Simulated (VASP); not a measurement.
# YTiO3: structure and properties in VASP

Aim: relax YTiO3 with r2SCAN, compute its properties on that cell and hold them against experiment. The steps: full relaxation (r2SCAN), single point with fields (r2SCAN), band structure (r2SCAN), density of states (r2SCAN), volume scan with r2SCAN, fit for r2SCAN, independent-particle dielectric function (r2SCAN) and bands along the symmetry lines (TB-mBJ). The start is a cell from a database of measured crystal structures.

Method: r2SCAN, no spin polarisation; plane waves and PAW (Y_sv, Ti_sv, O), in the first sound run; inputs show where later runs differ, in VASP 6.6.1.

**What experiment says.**

For YTiO3, orthorhombic perovskite (GdFeO3-type) (single crystal, ferromagnetic phase, 20 K), “Spin resolved electron density study of YTiO3 in its ferromagnetic phase: signature of orbital ordering” (2019, pmc:6760435) gives, by synchrotron single-crystal X-ray diffraction: lattice constant a (a, Pnma setting) 5.69 ± 0.0001 Å; lattice constant b (b, Pnma setting) 7.583 ± 0.002 Å; lattice constant c (c, Pnma setting) 5.318 ± 0.001 Å.

### 1. The starting structure

Before any relaxation, the start is as follows. It takes space group Pnma (No. 62, orthorhombic). Conventional cell: a = 5.689 Å, b = 7.609 Å, c = 5.335 Å, α = 90.00°, β = 90.00°, γ = 90.00°. Nearest to Y lie 8 O at 2.23 to 2.69 Å. Ti has 6 O at 2.02 to 2.08 Å nearest. Nearest to O lie 2 Ti at 2.02 Å and 2 Y at 2.23 to 2.31 Å. O has 2 Ti at 2.03 to 2.08 Å and 3 Y at 2.28 to 2.69 Å nearest. Farther neighbours and most contacts between anions are not listed.

### 2. Full relaxation (r2SCAN)

Properties are meant for the cell that this level of theory prefers, so cell and atoms are relaxed first (ISIF = 3) until forces and stress are small; EDIFFG sets the threshold. r2SCAN adds the kinetic-energy density, costs more than a GGA and is run with LASPH.

Input file INCAR:

```
SYSTEM = YTiO3
PREC = Accurate
ENCUT = 520
EDIFF = 1E-06
NELM = 100
ISMEAR = 0
SIGMA = 0.05
LREAL = .FALSE.
ALGO = Normal
METAGGA = R2SCAN
LASPH = .TRUE.
NBANDS = 102
LORBIT = 11
LWAVE = .FALSE.
LCHARG = .FALSE.
KPAR = 8
IBRION = 2
NSW = 60
ISIF = 3
EDIFFG = -0.01
```

Input file POSCAR:

```
YTiO3
1.0
    5.6890000000      0.0000000000      0.0000000000
    0.0000000000      7.6094000000      0.0000000000
    0.0000000000      0.0000000000      5.3350000000
Y Ti O
4 4 12
Direct
    0.0734100000      0.2500000000      0.9789300000
    0.4265900000      0.7500000000      0.4789300000
    0.5734100000      0.2500000000      0.5210700000
    0.9265900000      0.7500000000      0.0210700000
    0.5000000000      0.0000000000      0.0000000000
    0.0000000000      0.0000000000      0.5000000000
    0.0000000000      0.5000000000      0.5000000000
    0.5000000000      0.5000000000      0.0000000000
    0.4575000000      0.2500000000      0.1209000000
    0.0425000000      0.7500000000      0.6209000000
    0.9575000000      0.2500000000      0.3791000000
    0.5425000000      0.7500000000      0.8791000000
    0.3094100000      0.0582400000      0.6902800000
    0.1905900000      0.9417600000      0.1902800000
    0.8094100000      0.4417600000      0.8097200000
    0.6905900000      0.5582400000      0.3097200000
    0.6905900000      0.9417600000      0.3097200000
    0.8094100000      0.0582400000      0.8097200000
    0.1905900000      0.5582400000      0.1902800000
    0.3094100000      0.4417600000      0.6902800000
```

Input file KPOINTS:

```
Automatic mesh
0
Gamma
5 4 5
0 0 0
```

PAW data sets: Y_sv, Ti_sv and O (PBE family, release 64).

Started as:

```console
$ mpirun -np 8 vasp_std
```

What it wrote:

```text
[banner, memory and clock lines left out]
running    8 mpi-ranks, on    1 nodes
 distrk:  each k-point on    1 cores,    8 groups
 distr:  one band on    1 cores,    1 groups

 POSCAR found type information on POSCAR Y TiO
 POSCAR found :  3 types and      20 ions
|                                                                             |
|           W    W    AA    RRRRR   N    N  II  N    N   GGGG   !!!           |
|           W    W   A  A   R    R  NN   N  II  NN   N  G    G  !!!           |
|           W    W  A    A  R    R  N N  N  II  N N  N  G       !!!           |
|           W WW W  AAAAAA  RRRRR   N  N N  II  N  N N  G  GGG   !            |
|           WW  WW  A    A  R   R   N   NN  II  N   NN  G    G                |
|           W    W  A    A  R    R  N    N  II  N    N   GGGG   !!!           |
|                                                                             |
|     For optimal performance we recommend to set                             |
|       NCORE = 2 up to number-of-cores-per-socket                            |
|     NCORE specifies how many cores store one orbital (NPAR=cpu/NCORE).      |
|     This setting can greatly improve the performance of VASP for DFT.       |
|     The default, NCORE=1 might be grossly inefficient on modern             |
|     multi-core architectures or massively parallel machines. Do your [...]  |
|     Unfortunately you need to use the default for GW and RPA                |
|     calculations (for HF NCORE is supported but not extensively tested      |
|     yet).                                                                   |
|                                                                             |

|                                                                             |
|               ----> ADVICE to this user running VASP <----                  |
|                                                                             |
|     You have a (more or less) 'large supercell' and for larger cells it     |
|     might be more efficient to use real-space projection operators.         |
|     Therefore, try LREAL= Auto in the INCAR file.                           |
|     Mind: For very accurate calculation, you might also keep the            |
|     reciprocal projection scheme (i.e. LREAL=.FALSE.).                      |
|                                                                             |

|                                                                             |
|               ----> ADVICE to this user running VASP <----                  |
|                                                                             |
|     You enforced a specific xc type in the INCAR file but a different       |
|     [... a line on the potential file left out ...]
|     I HOPE YOU KNOW WHAT YOU ARE DOING!                                     |
|                                                                             |

 LDA part: xc-table for (None), standard interpolation
 POSCAR, INCAR and KPOINTS ok, starting setup
 FFT: planning ... GRIDC
 FFT: planning ... GRID_SOFT
 FFT: planning ... GRID
 WAVECAR not read
 entering main loop
       N       E                     dE             d eps       ncg     rms          rms(c)
DAV:   1     0.207960096566E+04    0.20796E+04   -0.82944E+04  5548   0.185E+03
DAV:   2     0.537049761397E+02   -0.20259E+04   -0.19121E+04  5650   0.560E+02
DAV:   3    -0.326690613045E+03   -0.38040E+03   -0.37155E+03  6634   0.219E+02
DAV:   4    -0.359444442327E+03   -0.32754E+02   -0.32429E+02  8560   0.637E+01
DAV:   5    -0.361787841561E+03   -0.23434E+01   -0.22961E+01  9104   0.133E+01    0.726E+01
DAV:   6    -0.272374123249E+03    0.89414E+02   -0.18425E+02  7848   0.700E+01    0.490E+01
DAV:   7    -0.274403860862E+03   -0.20297E+01   -0.35240E+01  7316   0.224E+01    0.378E+01
DAV:   8    -0.274717399216E+03   -0.31354E+00   -0.38845E+00  8024   0.811E+00    0.298E+00
DAV:   9    -0.274729279143E+03   -0.11880E-01   -0.35517E-01  7824   0.203E+00    0.165E+00
DAV:  10    -0.274731322334E+03   -0.20432E-02   -0.46379E-02  8064   0.965E-01    0.596E-01
DAV:  11    -0.274731895189E+03   -0.57285E-03   -0.12371E-02  6760   0.371E-01    0.241E-01
DAV:  12    -0.274732145166E+03   -0.24998E-03   -0.21160E-03  7648   0.214E-01    0.613E-02
DAV:  13    -0.274732194791E+03   -0.49625E-04   -0.27050E-04  8680   0.654E-02    0.253E-02
DAV:  14    -0.274732202325E+03   -0.75346E-05   -0.25642E-05  7608   0.189E-02    0.124E-02
DAV:  15    -0.274732207728E+03   -0.54027E-05   -0.95603E-06  6336   0.131E-02    0.917E-03
DAV:  16    -0.274732206701E+03    0.10273E-05   -0.18352E-06  4248   0.703E-03    0.270E-03
DAV:  17    -0.274732206991E+03   -0.29056E-06   -0.11697E-06  3928   0.431E-03
   1 F= -.27473221E+03 E0= -.27472130E+03  d E =-.274732E+03
 curvature:   0.00 expect dE= 0.000E+00 dE for cont linesearch  0.000E+00
 trial: gam= 0.00000 g(F)=  0.118E+00 g(S)=  0.375E-01 ort = 0.000E+00 (trialstep = 0.100E+01)
 search vector abs. value=  0.155E+00
 bond charge predicted
       N       E                     dE             d eps       ncg     rms          rms(c)
DAV:   1    -0.275056210512E+03   -0.32400E+00   -0.39623E+01  5812   0.252E+01    0.472E+00
DAV:   2    -0.274868889889E+03    0.18732E+00   -0.16152E+00  6888   0.503E+00    0.228E+00
DAV:   3    -0.274817880380E+03    0.51010E-01   -0.20935E-01  7314   0.183E+00    0.753E-01
DAV:   4    -0.274817798359E+03    0.82021E-04   -0.50148E-02  8200   0.665E-01    0.778E-01
DAV:   5    -0.274820775859E+03   -0.29775E-02   -0.79520E-03  8130   0.283E-01    0.300E-01
DAV:   6    -0.274821597162E+03   -0.82130E-03   -0.37744E-03  8696   0.249E-01    0.895E-02
DAV:   7    -0.274821831370E+03   -0.23421E-03   -0.66310E-04  8816   0.717E-02    0.412E-02
DAV:   8    -0.274821846223E+03   -0.14853E-04   -0.90492E-05  7392   0.296E-02    0.275E-02
DAV:   9    -0.274821854494E+03   -0.82712E-05   -0.93902E-06  6824   0.109E-02    0.778E-03
DAV:  10    -0.274821855211E+03   -0.71658E-06   -0.15092E-06  3984   0.506E-03
   2 F= -.27482186E+03 E0= -.27481171E+03  d E =-.896482E-01
[... from here on, the cycles between the ionic steps are left out ...]
   3 F= -.27482344E+03 E0= -.27481337E+03  d E =-.912313E-01
   4 F= -.27485595E+03 E0= -.27484620E+03  d E =-.325161E-01
   5 F= -.27485768E+03 E0= -.27484788E+03  d E =-.342402E-01
   6 F= -.27486638E+03 E0= -.27485701E+03  d E =-.870475E-02
   7 F= -.27486789E+03 E0= -.27485875E+03  d E =-.102126E-01
   8 F= -.27486955E+03 E0= -.27486049E+03  d E =-.166188E-02
   9 F= -.27486970E+03 E0= -.27486067E+03  d E =-.180974E-02
  10 F= -.27486992E+03 E0= -.27486082E+03  d E =-.219433E-03
  11 F= -.27487000E+03 E0= -.27486092E+03  d E =-.298993E-03
  12 F= -.27487025E+03 E0= -.27486113E+03  d E =-.250690E-03
 trial-energy change:   -0.000251  1 .order   -0.000249   -0.000383   -0.000115
 step:   1.6401(harm=  1.6401)  dis= 0.00234  next Energy=  -274.870274 (dE=-0.274E-03)
 bond charge predicted
       N       E                     dE             d eps       ncg     rms          rms(c)
DAV:   1    -0.274870254068E+03   -0.39073E-05   -0.19094E-02  5532   0.597E-01    0.836E-02
DAV:   2    -0.274870284716E+03   -0.30648E-04   -0.10264E-03  6376   0.121E-01    0.561E-02
DAV:   3    -0.274870273434E+03    0.11283E-04   -0.79783E-05  8154   0.305E-02    0.239E-02
DAV:   4    -0.274870271162E+03    0.22713E-05   -0.12645E-05  7380   0.134E-02    0.873E-03
DAV:   5    -0.274870271885E+03   -0.72219E-06   -0.13781E-06  4228   0.494E-03
  13 F= -.27487027E+03 E0= -.27486113E+03  d E =-.272054E-03
 curvature:  -1.31 expect dE=-0.802E-04 dE for cont linesearch -0.121E-07
 trial: gam= 0.12661 g(F)=  0.147E-04 g(S)=  0.466E-04 ort = 0.222E-05 (trialstep = 0.124E+01)
 search vector abs. value=  0.703E-04
 reached required accuracy - stopping structural energy minimisation
```

Run time: 25 min. Hardware: 8 MPI ranks of Intel Xeon 6975P-C (Granite Rapids), shared host; peak memory 5.6 GiB; 3.4 h of CPU time.

The logs omit lines about the potential files and the build; timing stands in the text.

From OUTCAR (step 2):

```text
ion  position               nearest neighbor table
   1  0.073  0.250  0.979-  11 2.23  15 2.28  18 2.28   9 2.31  13 2.51  20 2.51  19 2.69  14 2.69
                             5 3.09   8 3.09   7 3.21   6 3.21   6 3.39   7 3.39   3 3.75   3 3.75
   2  0.427  0.750  0.479-  12 2.23  16 2.28  17 2.28  10 2.31  14 2.51  19 2.51  13 2.69  20 2.69
                             6 3.09   7 3.09   5 3.21   8 3.21   5 3.39   8 3.39   4 3.75   4 3.75
   3  0.573  0.250  0.521-   9 2.23  13 2.28  20 2.28  11 2.31  18 2.51  15 2.51  16 2.69  17 2.69
                             6 3.09   7 3.09   5 3.21   8 3.21   5 3.39   8 3.39   1 3.75   1 3.75
   4  0.927  0.750  0.021-  10 2.23  14 2.28  19 2.28  12 2.31  17 2.51  16 2.51  18 2.69  15 2.69
                             5 3.09   8 3.09   7 3.21   6 3.21   6 3.39   7 3.39   2 3.75   2 3.75
   5  0.500  0.000  0.000-   9 2.02  12 2.02  13 2.03  17 2.03  14 2.08  18 2.08   1 3.09   4 3.09
                             3 3.21   2 3.21   3 3.39   2 3.39
   6  0.000  0.000  0.500-  10 2.02  11 2.02  14 2.03  18 2.03  17 2.08  13 2.08   2 3.09   3 3.09
                             1 3.21   4 3.21   4 3.39   1 3.39
   7  0.000  0.500  0.500-  10 2.02  11 2.02  15 2.03  19 2.03  16 2.08  20 2.08   2 3.09   3 3.09
                             1 3.21   4 3.21   4 3.39   1 3.39
   8  0.500  0.500  0.000-   9 2.02  12 2.02  16 2.03  20 2.03  19 2.08  15 2.08   1 3.09   4 3.09
                             3 3.21   2 3.21   3 3.39   2 3.39
   9  0.458  0.250  0.121-   5 2.02   8 2.02   3 2.23   1 2.31
  10  0.042  0.750  0.621-   6 2.02   7 2.02   4 2.23   2 2.31
  11  0.958  0.250  0.379-   6 2.02   7 2.02   1 2.23   3 2.31
  12  0.542  0.750  0.879-   5 2.02   8 2.02   2 2.23   4 2.31
  13  0.309  0.058  0.690-   5 2.03   6 2.08   3 2.28   1 2.51   2 2.69
  14  0.191  0.942  0.190-   6 2.03   5 2.08   4 2.28   2 2.51   1 2.69
  15  0.809  0.442  0.810-   7 2.03   8 2.08   1 2.28   3 2.51   4 2.69
  16  0.691  0.558  0.310-   8 2.03   7 2.08   2 2.28   4 2.51   3 2.69
  17  0.691  0.942  0.310-   5 2.03   6 2.08   2 2.28   4 2.51   3 2.69
  18  0.809  0.058  0.810-   6 2.03   5 2.08   1 2.28   3 2.51   4 2.69
  19  0.191  0.558  0.190-   7 2.03   8 2.08   4 2.28   2 2.51   1 2.69
  20  0.309  0.442  0.690-   8 2.03   7 2.08   3 2.28   1 2.51   2 2.69

  LATTYP: Found a simple orthorhombic cell.
 ALAT       =     5.3350000000
 B/A-ratio  =     1.0663542643
 C/A-ratio  =     1.4263167760

 Subroutine GETGRP returns: Found  8 space group operations
 (whereof  2 operations were pure point group operations)

The static configuration has the point symmetry S_2 .
 The point group associated with its full space group is D_2h.

 Found     27 irreducible k-points:

   k-points           NKPTS =     27   k-points in BZ     NKDIM =     27   number of bands    NBANDS=    102

   dimension x,y,z NGX =    42 NGY =   60 NGZ =   40
   dimension x,y,z NGXF=    84 NGYF=  120 NGZF=   80

   ENCUT  =  520.0 eV  38.22 Ry    6.18 a.u.  10.58 14.15  9.92*2*pi/ulx,y,z

   NELECT =     164.0000    total number of electrons

 k-points in reciprocal lattice and weights: Automatic mesh
   0.00000000  0.00000000  0.00000000       0.010
   0.20000000  0.00000000  0.00000000       0.020
   0.40000000  0.00000000  0.00000000       0.020
   0.00000000  0.25000000  0.00000000       0.020
   0.20000000  0.25000000  0.00000000       0.040
   0.40000000  0.25000000  0.00000000       0.040
   0.00000000  0.50000000  0.00000000       0.010
   0.20000000  0.50000000  0.00000000       0.020
   0.40000000  0.50000000  0.00000000       0.020
[...]
0.20000000  0.50000000  0.40000000       0.040
   0.40000000  0.50000000  0.40000000       0.040

 average (electrostatic) potential at core
       1 -38.0712       2 -38.0712       3 -38.0712       4 -38.0712       5 -78.9932
       6 -78.9932       7 -78.9932       8 -78.9932       9 -72.9240      10 -72.9240
      11 -72.9240      12 -72.9240      13 -72.8007      14 -72.8007      15 -72.8007
      16 -72.8007      17 -72.8007      18 -72.8007      19 -72.8007      20 -72.8007

 E-fermi :   8.1742

 k-point     1 :       0.0000    0.0000    0.0000
  band No.  band energies     occupation
    ...
     80       3.6455      2.00000
     81       7.5574      2.00000
     82       7.7261      2.00000
     83       7.7430      2.00000
     84       8.1233      1.84990
     85       8.3435      0.00000
     86       8.7236      0.00000
     87       8.8967      0.00000
     88       9.0292      0.00000
     89       9.0579      0.00000
    ...

 k-point     2 :       0.2000    0.0000    0.0000
  band No.  band energies     occupation
    ...
     79       3.3975      2.00000
     80       3.5683      2.00000
     81       7.7193      2.00000
     82       7.8798      2.00000
     83       7.9616      2.00000
     84       8.2595      0.01580
     85       8.4130      0.00000
     86       8.6532      0.00000
     87       8.9107      0.00000
     88       8.9613      0.00000
    ...

 k-point     3 :       0.4000    0.0000    0.0000
  band No.  band energies     occupation
    ...
     77       3.0229      2.00000
     78       3.2979      2.00000
     79       3.3214      2.00000
     80       3.3398      2.00000
     81       7.9928      2.00000
     82       8.2317      0.10415
     83       8.3623      0.00000
     84       8.3644      0.00000
     85       8.5223      0.00000
     86       8.5850      0.00000
    ...

  Total        0.0410990     -0.1229653      0.0499189      0.0000000      0.0000000      0.0000000
  in kB        0.2877441     -0.8609101      0.3494945      0.0000000      0.0000000      0.0000000
  external PRESSURE =      -0.0745572 kB  Pullay stress =       0.0000000 kB

  energy-cutoff  :      520.00
  volume of cell :      228.84
      direct lattice vectors                 reciprocal lattice vectors
     5.656081821  0.000000000 -0.000000000     0.176800837  0.000000000 -0.000000000
     0.000000000  7.627669829  0.000000000     0.000000000  0.131101637  0.000000000
     0.000000000  0.000000000  5.304297552     0.000000000  0.000000000  0.188526377

 POSITION                                       TOTAL-FORCE (eV/Angst)
 -----------------------------------------------------------------------------------
      0.41654      1.90692      5.20042        -0.003972     -0.000000      0.006776
      2.41150      5.72075      2.54828         0.003972      0.000000      0.006776
      3.24458      1.90692      2.75602        -0.003972      0.000000     -0.006776
      5.23955      5.72075      0.10387         0.003972      0.000000     -0.006776
      2.82804      7.62767     -0.00000        -0.000000      0.000000      0.000000
      0.00000      7.62767      2.65215        -0.000000      0.000000      0.000000
      0.00000      3.81383      2.65215        -0.000000      0.000000      0.000000
      2.82804      3.81383     -0.00000        -0.000000      0.000000      0.000000
      2.61550      1.90692      0.58963        -0.000755      0.000000     -0.002482
      0.21254      5.72075      3.24178         0.000755     -0.000000     -0.002482
      5.44354      1.90692      2.06252        -0.000755      0.000000      0.002482
      3.04058      5.72075      4.71467         0.000755     -0.000000      0.002482
      1.70723      0.43490      3.65861         0.001509      0.001230      0.000080
      1.12081      7.19277      1.00646        -0.001509     -0.001230      0.000080
      4.53527      3.37893      4.29784         0.001509     -0.001230     -0.000080
      3.94885      4.24874      1.64569        -0.001509      0.001230     -0.000080
      3.94885      7.19277      1.64569        -0.001509     -0.001230     -0.000080
      4.53527      0.43490      4.29784         0.001509      0.001230     -0.000080
      1.12081      4.24874      1.00646        -0.001509      0.001230      0.000080
      1.70723      3.37893      3.65861         0.001509     -0.001230      0.000080
 -----------------------------------------------------------------------------------
    total drift:                                0.000000     -0.000000     -0.000000

  FREE ENERGIE OF THE ION-ELECTRON SYSTEM (eV)
  ---------------------------------------------------
  free  energy   TOTEN  =      -274.8702718847 eV

  energy  without entropy=     -274.8519832318  energy(sigma->0) =     -274.86112756

 reached required accuracy - stopping structural energy minimisation

 total charge
# of ion       s       p       d       f       tot
--------------------------------------------------
    1        2.152   6.418   0.927   0.132   9.629
    2        2.152   6.418   0.927   0.132   9.629
    3        2.152   6.418   0.927   0.132   9.629
    4        2.152   6.418   0.927   0.132   9.629
    5        2.184   6.229   1.857   0.000  10.270
    6        2.184   6.229   1.857   0.000  10.270
    7        2.184   6.229   1.857   0.000  10.270
    8        2.184   6.229   1.857   0.000  10.270
    9        1.566   3.551   0.000   0.000   5.117
   10        1.566   3.551   0.000   0.000   5.117
   11        1.566   3.551   0.000   0.000   5.117
   12        1.566   3.551   0.000   0.000   5.117
   13        1.561   3.525   0.000   0.000   5.086
   14        1.561   3.525   0.000   0.000   5.086
   15        1.561   3.525   0.000   0.000   5.086
   16        1.561   3.525   0.000   0.000   5.086
   17        1.561   3.525   0.000   0.000   5.086
   18        1.561   3.525   0.000   0.000   5.086
   19        1.561   3.525   0.000   0.000   5.086
   20        1.561   3.525   0.000   0.000   5.086
--------------------------------------------------
tot         36.098  92.993  11.137   0.526 140.753

[... 3 further parts left out ...]
```

This run has no spin polarisation, although Ti can carry a moment. The PAW data sets were made with PBE, which is usual practice but a small mismatch for other functionals. The run keeps the 8 symmetry operations of its start, so it cannot find a distortion of lower symmetry.

(Continued in part 2 of 7.)

[Lines on the potential files, build, host, timing and source positions are cut from VASP's logs without a mark.]

[Logs are printed without paths, hosts, clocks, repeated set-up lines and the standing remarks that a program may print on its own settings, such as how far it seeks lower states.]

[Hosts, paths, dates, database ids (printed as entryN), source tags and the programs' standing remarks are cut or masked in the printed files.]

[In band tables of VASP the shares of atoms and orbitals are scaled to a sum of 1 inside the atoms' spheres.]
